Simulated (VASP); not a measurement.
# TaN (Fm-3m) in VASP: notebook, part 2 of 2

VASP 6.6.1.

### 4 Vibrations by perturbation theory, PBEsol

This run uses another cell than the first one, of 10.42 Å³/atom, 0.995 times its volume.

INCAR reads:

```
PREC = Accurate
ENCUT = 520
EDIFF = 1E-8
ISMEAR = -1
SIGMA = 0.15
LREAL = F
LASPH = T
NELM = 80
ALGO = Normal
ISIF = 2
LWAVE = F
LCHARG = F
GGA = PS
NBANDS = 15
IBRION = 8
NSW = 1
```

KPOINTS reads:

```
Automatic mesh
0
Gamma
  16 16 16
```

POSCAR reads:

```
TaN
1.0
    0.0000000000      2.1843808152      2.1843808152
    2.1843808152      0.0000000000      2.1843808152
    2.1843808152      2.1843808152      0.0000000000
Ta N
1 1
Direct
    0.5000000000      0.5000000000      0.5000000000
    0.0000000000      0.0000000000      0.0000000000
```

Potentials or basis: VASP PAW PBE potentials, release 64 (Ta_pv, N).

Command:

```bash
$ cat potpaw_PBE.64/Ta_pv/POTCAR potpaw_PBE.64/N/POTCAR > POTCAR
$ mpirun -np 1 vasp_std > vasp.out
```

OUTCAR:

```text
PREC = Accurate
   ENCUT = 520
   EDIFF = 1E-8
   ISMEAR = -1
   LREAL = F
   LASPH = T
   NELM = 80
   ISIF = 2
   GGA = PS
   IBRION = 8
   NSW = 1

 ion  position               nearest neighbor table
   1  0.500  0.500  0.500-   2 2.18   2 2.18   2 2.18   2 2.18   2 2.18   2 2.18
   2  0.000  0.000  0.000-   1 2.18   1 2.18   1 2.18   1 2.18   1 2.18   1 2.18

  LATTYP: Found a face centered cubic cell.
 ALAT       =     4.3687616304

  Lattice vectors:

 A1 = (   0.0000000000,   2.1843808152,   2.1843808152)
 A2 = (   2.1843808152,   0.0000000000,   2.1843808152)
 A3 = (   2.1843808152,   2.1843808152,   0.0000000000)

Analysis of symmetry for initial positions (statically):
=====================================================================
 Subroutine PRICEL returns:
 Original cell was already a primitive cell.

 Routine SETGRP: Setting up the symmetry group for a
 face centered cubic supercell.

 Subroutine GETGRP returns: Found 48 space group operations
[... 9 lines left out ...]

 Routine SETGRP: Setting up the symmetry group for a
 face centered cubic supercell.

 Subroutine GETGRP returns: Found 48 space group operations
[... 11 lines left out ...]
                                     Primitive cell

  volume of cell :      20.8456

  direct lattice vectors                    reciprocal lattice vectors
     0.000000000  2.184380815  2.184380815    -0.228897817  0.228897817  0.228897817
     2.184380815  0.000000000  2.184380815     0.228897817 -0.228897817  0.228897817
     2.184380815  2.184380815  0.000000000     0.228897817  0.228897817 -0.228897817

  length of vectors
     3.089180974  3.089180974  3.089180974     0.396462649  0.396462649  0.396462649

  position of ions in fractional coordinates (direct lattice)
     0.500000000  0.500000000  0.500000000
     0.000000000  0.000000000  0.000000000

  ion indices of the primitive-cell ions
   primitive index   ion index
                 1           1
                 2           2

----------------------------------------------------------------------------------------

 KPOINTS: Automatic mesh

Automatic generation of k-mesh.
 Grid dimensions read from file:
 generate k-points for:   16   16   16

 Generating k-lattice:

  Cartesian coordinates                     Fractional coordinates (reciprocal lattice)
    -0.014306114  0.014306114  0.014306114     0.062500000  0.000000000  0.000000000
     0.014306114 -0.014306114  0.014306114     0.000000000  0.062500000  0.000000000
     0.014306114  0.014306114 -0.014306114     0.000000000  0.000000000  0.062500000

  Length of vectors
     0.024778916  0.024778916  0.024778916

  Shift w.r.t. Gamma in fractional coordinates (k-lattice)
     0.000000000  0.000000000  0.000000000

[... 105 lines left out ...]

 k-point     1 :       0.0000    0.0000    0.0000
  band No.  band energies     occupation
      1     -26.0600      2.00000
      2     -26.0600      2.00000
      3     -26.0600      2.00000
      4      -9.3697      2.00000
      5       5.7509      2.00000
      6       5.7509      2.00000
      7       5.7509      2.00000
      8       7.4192      2.00000
      9       7.4192      2.00000
     10       7.4192      2.00000
     11       9.6352      0.86278
     12       9.6352      0.86278
     13      11.3185      0.00002
     14      18.9856      0.00000
[... 401 lines left out ...]
      2     -26.0841      2.00000
      3     -26.0623      2.00000
      4      -9.1082      2.00000
      5       4.5117      2.00000
      6       4.8245      2.00000
      7       5.1771      2.00000
      8       7.5987      2.00000
      9       7.8359      1.99998
     10       8.1491      1.99987
     11      10.0824      0.07410
     12      10.9655      0.00021
     13      12.1187      0.00000
     14      19.7737      0.00000
     15      22.0176      0.00000

 [... further k-points ...]
[... 5 lines left out ...]
  --------------------------------------------------------------------------------------
  -------------------------------------------------------------------------------------
  Total        0.3937816      0.3937816      0.3937816      0.0000000     -0.0000000      0.0000000
  in kB       30.2657140     30.2657140     30.2657140      0.0000000     -0.0000000      0.0000000
  external PRESSURE =      30.2657140 kB  Pullay stress =       0.0000000 kB

 VOLUME and BASIS-vectors are now :
 -----------------------------------------------------------------------------
  energy-cutoff  :      520.00
  volume of cell :       20.85
      direct lattice vectors                 reciprocal lattice vectors
     0.000000000  2.184380815  2.184380815    -0.228897817  0.228897817  0.228897817
     2.184380815  0.000000000  2.184380815     0.228897817 -0.228897817  0.228897817
     2.184380815  2.184380815  0.000000000     0.228897817  0.228897817 -0.228897817

 POSITION                                       TOTAL-FORCE (eV/Angst)
 -----------------------------------------------------------------------------------
      2.18438      2.18438      2.18438        -0.000000     -0.000000      0.000000
      0.00000      0.00000      0.00000         0.000000      0.000000     -0.000000
 -----------------------------------------------------------------------------------
    total drift:                                0.000000     -0.000000     -0.000000

  FREE ENERGIE OF THE ION-ELECTRON SYSTEM (eV)
  ---------------------------------------------------
  free  energy   TOTEN  =       -23.2397991641 eV

  energy  without entropy=      -23.1794807368  energy(sigma->0) =      -23.20963995

[... ionic steps 2 to 3 ...]

--------------------------------------- Ionic step        4  -------------------------------------------

------------------------ aborting loop because EDIFF is reached ----------------------------------------

[... ionic steps 5 to 6 ...]

--------------------------------------- Ionic step        7  -------------------------------------------

 Free energy of the ion-electron system (eV)
  ---------------------------------------------------
  ---------------------------------------------------
  free energy    TOTEN  =        -0.23368304 eV

  energy without entropy =       -0.23368304

------------------------ aborting loop because EDIFF is reached ----------------------------------------

 INTERNAL STRAIN TENSOR  FOR ION    2  DIRECTION 1   (eV/Angst):
 -----------------------------------------------------------------------------
     0.05336  0.00000  0.00000
    -0.00000 -0.02447 -0.00000
     0.00000 -0.00000 -0.02447

 INTERNAL STRAIN TENSOR FOR ION    2 for displacements in x,y,z  (eV/Angst):
          X           Y           Z          XY          YZ          ZX
  --------------------------------------------------------------------------------
  x     0.00000     0.00000     0.00000     0.00000     0.00000     0.00000
  y     0.00000     0.00000     0.00000     0.00000     0.00000     0.00000
  z     0.00000     0.00000     0.00000     0.00000     0.00000     0.00000

 SECOND DERIVATIVES (NOT SYMMETRIZED)
 ------------------------------------
               1X          1Y          1Z          2X          2Y          2Z
  1X    -8.370825    0.000000    0.000000    8.370825    0.000000    0.000000
  1Y     0.000000   -8.370825    0.000000    0.000000    8.370825    0.000000
  1Z     0.000000    0.000000   -8.370825    0.000000    0.000000    8.370825
  2X     8.373487    0.000000    0.000000   -8.373487    0.000000    0.000000
  2Y     0.000000    8.373487    0.000000    0.000000   -8.373487    0.000000
  2Z     0.000000    0.000000    8.373487    0.000000    0.000000   -8.373487

 Eigenvectors and eigenvalues of the dynamical matrix
 ----------------------------------------------------

   1 f  =   12.548824 THz    78.846586 2PiTHz  418.583710 cm-1    51.897742 meV
             X         Y         Z           dx          dy          dz
      2.184381  2.184381  2.184381     0.000000    0.267951    0.000000
      0.000000  0.000000  0.000000     0.000000   -0.963433    0.000000
[... 21 lines left out ...]
   6 f/i=    0.000515 THz     0.003236 2PiTHz    0.017177 cm-1     0.002130 meV
             X         Y         Z           dx          dy          dz
      2.184381  2.184381  2.184381     0.000000    0.000000    0.963433
      0.000000  0.000000  0.000000     0.000000    0.000000    0.267951

--------------------------------------------------------------------------------------------------------

 ELASTIC MODULI CONTR FROM IONIC RELAXATION (kBar)
 Direction    XX          YY          ZZ          XY          YZ          ZX
 --------------------------------------------------------------------------------
 XX           0.0000      0.0000      0.0000      0.0000      0.0000      0.0000
 YY           0.0000      0.0000      0.0000      0.0000      0.0000      0.0000
 ZZ           0.0000      0.0000      0.0000      0.0000      0.0000      0.0000
 XY           0.0000      0.0000      0.0000      0.0000      0.0000      0.0000
 YZ           0.0000      0.0000      0.0000      0.0000      0.0000      0.0000
 ZX           0.0000      0.0000      0.0000      0.0000      0.0000      0.0000
 --------------------------------------------------------------------------------
```

OSZICAR:

```text
N       E                     dE             d eps       ncg     rms          rms(c)
DAV:   1     0.886029936879E+02    0.88603E+02   -0.88589E+03  4350   0.113E+03
DAV:   2    -0.232532102338E+02   -0.11186E+03   -0.10515E+03  5393   0.304E+02
DAV:   3    -0.260149219809E+02   -0.27617E+01   -0.27398E+01  4798   0.444E+01
DAV:   4    -0.260253882730E+02   -0.10466E-01   -0.10461E-01  5825   0.291E+00
[... 42 lines left out ...]
RMM:   7    -0.233682359398E+00    0.12015E-04   -0.57897E-08 17821   0.159E-03    0.262E-04
RMM:   8    -0.233683680152E+00   -0.13208E-05   -0.61049E-09 19049   0.507E-04    0.583E-05
RMM:   9    -0.233683164268E+00    0.51588E-06   -0.37330E-09 18760   0.154E-04    0.890E-06
RMM:  10    -0.233683032139E+00    0.13213E-06    0.86187E-10 20363   0.430E-05    0.402E-06
RMM:  11    -0.233683040555E+00   -0.84152E-08    0.98712E-11 18712   0.952E-06    0.104E-06
 Linear response finished
```

stdout:

```text
POSCAR found type information on POSCAR TaN
 POSCAR found :  2 types and       2 ions
 scaLAPACK will be used
 -----------------------------------------------------------------------------
|                                                                             |
|                                                                             |
|     You enforced a specific xc type in the INCAR file but a different [...] |
|     I HOPE YOU KNOW WHAT YOU ARE DOING!                                     |
|                                                                             |
 -----------------------------------------------------------------------------

 LDA part: xc-table for (Slater+PW92), standard interpolation
 POSCAR, INCAR and KPOINTS ok, starting setup
 FFT: planning ... GRIDC
 FFT: planning ... GRID_SOFT
 FFT: planning ... GRID
 WAVECAR not read
 entering main loop
 Linear response reoptimize wavefunctions to high precision
 Linear response DOF=           2
 Linear response progress:
 first order change of Fermi-energy   0.31997E-03
 force on displaced ion       1 direction 1 :  -8.371   0.000   0.000
 Linear response progress:
 first order change of Fermi-energy  -0.70914E-04
 force on displaced ion       2 direction 1 :  -8.373   0.000   0.000
 Linear response finished
```

It took 3.1 min on 1 thread of Intel Xeon 6975P-C, shared host; peak memory 0.39 GiB.

What came out:

```
Highest phonon frequency at Γ, LO-TO splitting left out : 419 cm⁻¹
```

Phonon frequencies in cm⁻¹ (negative: imaginary):
```
              q point        frequencies
(0.000, 0.000, 0.000)  0 0 0 419 419 419
```

Caveat: the cell wasn't relaxed at this level first, which shifts response properties; the PAW data sets were made with another functional, which shifts forces and pressure a little; spin-orbit coupling is left out, which moves the levels of the heavy elements.

### 5 Vibrations by perturbation theory, PBEsol

INCAR reads:

```
SYSTEM = TaN
PREC     = Accurate       ! precision mode
ENCUT    = 520            ! plane-wave cutoff, eV
EDIFF    = 1E-8           ! SCF threshold, eV
ISMEAR   = -1             ! smearing method
SIGMA    = 0.15           ! smearing width, eV
LREAL    = .False.        ! projectors in reciprocal space
LASPH    = .True.         ! aspherical terms in the spheres
NELM     = 80             ! most SCF steps
ALGO     = Normal         ! electronic algorithm
ISIF     = 2              ! what is computed and relaxed
LWAVE    = .False.        ! write WAVECAR
LCHARG   = .False.        ! write CHGCAR
GGA      = PS             ! functional
IBRION   = 8              ! ionic algorithm
NSW      = 1              ! ionic steps
```

KPOINTS reads:

```
Automatic mesh
0
Gamma
  16 16 16
  0 0 0
```

POSCAR reads:

```
TaN
1.0
    0.0000000000      2.1864228568      2.1864228568
    2.1864228568      0.0000000000      2.1864228568
    2.1864228568      2.1864228568      0.0000000000
Ta N
1 1
Direct
    0.5000000000      0.5000000000      0.5000000000
    0.0000000000      0.0000000000      0.0000000000
```

Potentials or basis: VASP PAW PBE potentials, release 64 (Ta_pv, N).

Command:

```bash
$ cat potpaw_PBE.64/Ta_pv/POTCAR potpaw_PBE.64/N/POTCAR > POTCAR
$ mpirun -np 1 vasp_std > vasp.out
```

OUTCAR:

```text
SYSTEM = TaN
   PREC = Accurate
   ENCUT = 520
   EDIFF = 1E-8
   ISMEAR = -1
   LREAL = .False.
   LASPH = .True.
   NELM = 80
   ISIF = 2
   GGA = PS
   IBRION = 8
   NSW = 1

 ion  position               nearest neighbor table
   1  0.500  0.500  0.500-   2 2.19   2 2.19   2 2.19   2 2.19   2 2.19   2 2.19
   2  0.000  0.000  0.000-   1 2.19   1 2.19   1 2.19   1 2.19   1 2.19   1 2.19

  LATTYP: Found a face centered cubic cell.
 ALAT       =     4.3728457136

  Lattice vectors:
[... 615 lines left out ...]
               1X          1Y          1Z          2X          2Y          2Z
  1X    -8.228865    0.000000    0.000000    8.228865    0.000000    0.000000
  1Y     0.000000   -8.228865    0.000000    0.000000    8.228865    0.000000
  1Z     0.000000    0.000000   -8.228865    0.000000    0.000000    8.228865
  2X     8.227587    0.000000    0.000000   -8.227587    0.000000    0.000000
  2Y     0.000000    8.227587    0.000000    0.000000   -8.227587    0.000000
  2Z     0.000000    0.000000    8.227587    0.000000    0.000000   -8.227587

 Eigenvectors and eigenvalues of the dynamical matrix
 ----------------------------------------------------

   1 f  =   12.439230 THz    78.157985 2PiTHz  414.928038 cm-1    51.444497 meV
             X         Y         Z           dx          dy          dz
      2.186423  2.186423  2.186423     0.000000    0.268010   -0.000000
      0.000000  0.000000  0.000000     0.000000   -0.963416   -0.000000
[... 21 lines left out ...]
   6 f/i=    0.000249 THz     0.001566 2PiTHz    0.008315 cm-1     0.001031 meV
             X         Y         Z           dx          dy          dz
      2.186423  2.186423  2.186423    -0.050746   -0.244731    0.930431
      0.000000  0.000000  0.000000    -0.014117   -0.068081    0.258834

--------------------------------------------------------------------------------------------------------

 ELASTIC MODULI CONTR FROM IONIC RELAXATION (kBar)
 Direction    XX          YY          ZZ          XY          YZ          ZX
 --------------------------------------------------------------------------------
 XX           0.0000      0.0000      0.0000      0.0000      0.0000      0.0000
 YY           0.0000      0.0000      0.0000      0.0000      0.0000      0.0000
 ZZ           0.0000      0.0000      0.0000      0.0000      0.0000      0.0000
 XY           0.0000      0.0000      0.0000      0.0000      0.0000      0.0000
 YZ           0.0000      0.0000      0.0000      0.0000      0.0000      0.0000
 ZX           0.0000      0.0000      0.0000      0.0000      0.0000      0.0000
 --------------------------------------------------------------------------------
```

stdout:

```text
POSCAR found type information on POSCAR TaN
 POSCAR found :  2 types and       2 ions
 scaLAPACK will be used
 -----------------------------------------------------------------------------
|                                                                             |
|                                                                             |
|     You enforced a specific xc type in the INCAR file but a different [...] |
[... 32 lines left out ...]
 Linear response reoptimize wavefunctions to high precision
 Linear response DOF=           2
 Linear response progress:
 first order change of Fermi-energy   0.31996E-03
 force on displaced ion       1 direction 1 :  -8.229   0.000   0.000
 Linear response progress:
 first order change of Fermi-energy  -0.72561E-04
 force on displaced ion       2 direction 1 :  -8.228   0.000   0.000
 Linear response finished
```

It took 2.6 min on 1 thread of Intel Xeon Platinum 8559C (Emerald Rapids), shared host; peak memory 0.36 GiB.

What came out:

```
Highest phonon frequency at Γ, LO-TO splitting left out : 415 cm⁻¹
```

Phonon frequencies in cm⁻¹ (negative: imaginary):
```
              q point        frequencies
(0.000, 0.000, 0.000)  0 0 0 415 415 415
```

Caveat: the cell wasn't relaxed at this level first, which shifts response properties; the PAW data sets were made with another functional, which shifts forces and pressure a little; spin-orbit coupling is left out, which moves the levels of the heavy elements.

A closer look at the VASP input:

There is a warning in the output of one of the VASP runs behind these results (TaN, PBEsol, 16×16×16 mesh):

```
Your highest band is occupied at some k-points! Unless you are
performing a calculation for an insulator or semiconductor, without
unoccupied bands, you have included TOO FEW BANDS!! Please increase
the parameter NBANDS in file INCAR to ensure that the highest band
is unoccupied at all k-points. It is always recommended to include
a few unoccupied bands to accelerate the convergence of
molecular-dynamics runs (even for insulators or semiconductors),
since the presence of unoccupied bands improves wavefunction
prediction and helps to suppress 'band-crossings'.
```

With 12 bands the highest one wasn't always empty. A run without an empty band can't tell whether further states should be occupied, and if they should, its results are off.

So the calculation was run again with this line in the INCAR, and nothing else changed:

```
NBANDS = 18
```

The warning no longer appears.

|  | first run | second run |
| --- | --- | --- |
| lowest mode of the calculated cell (cm⁻¹) | 0 | 0 |
| highest mode of the calculated cell (cm⁻¹) | 415 | 415 |

Here the values hardly move, which could only be known by checking.

Both runs used VASP 6.6.1, the later one in a build with local bug fixes. The second took 189 s on one core of an Intel Xeon 6975P-C, on a shared host.
